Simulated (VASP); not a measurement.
MgO (kat):

```xyz
2
Lattice="0.0000 2.1038 2.1038 2.1038 0.0000 2.1038 2.1038 2.1038 0.0000" Properties=species:S:1:pos:R:3 pbc="T T T"
Mg    0.0000    0.0000    0.0000
O     2.1038    2.1038    2.1038
```

This cell differs from its parent crystal: strained cell.

Base run:

- Program: VASP 6.6.1
- Functional: LDA
- Potentials or basis: VASP PAW LDA potentials, release 64 (Mg, O)
- Cutoff: 520 eV
- k mesh: 10 × 10 × 10
- Occupations: gaussian, width 0.02 eV
- Spin: no spin polarisation

Its results: band gap on the k mesh 4.69 eV, direct; pressure -7.2 GPa.

**Question.** The run is repeated on the same cell with these changes: potentials or basis from VASP PAW LDA potentials, release 64 (Mg, O) to VASP PAW LDA potentials, release 64 (Mg_sv, O); cutoff from 520 eV to 600 eV; further incar settings from ALGO = Normal; EDIFF = 1e-07; NBANDS = 11 to ALGO = Normal; EDIFF = 1e-06; NBANDS = 15; valence electrons from 8 to 16. What comes out?

**Answer.** Band gap on the k mesh 4.71 eV, direct; pressure -5.3 GPa.

Caveats: the cutoff is under 1.25 times the usual one of these potentials, so pressure, stress and relaxed cells hold a basis-set (Pulay) error (some runs).


Refining the calculation:

A setting needs another look in one of the VASP runs behind these results (MgO, LDA, 10×10×10 mesh, Mg_sv). ENCUT = 600 eV leaves little margin over the default cutoff (ENMAX) of the Mg_sv potential. An incomplete basis shows most in the stress, where it acts as a false pressure (Pulay stress), and so also in a relaxed cell. The usual choice for stresses is about 1.3 times the largest ENMAX.

The run was repeated with this line in the INCAR, and nothing else changed:

```
ENCUT = 650
```

|  | first run | second run |
| --- | --- | --- |
| pressure (GPa) | -5.29 | -5.66 |
| gap on the k mesh (eV) | 4.71 | 4.71 |

With the change the pressure falls by 0.37 GPa. As far as this setting goes, the second run's values are the better ones. The other settings and the input cell are as before, and weren't tested.

Both runs used VASP 6.6.1, the later one in a build with local bug fixes that don't change this comparison. The second took 11 s on one core of an Intel Xeon Platinum 8259CL, on a shared host.

Command line of the runs: `mpirun -np 1 vasp_std > vasp.out`
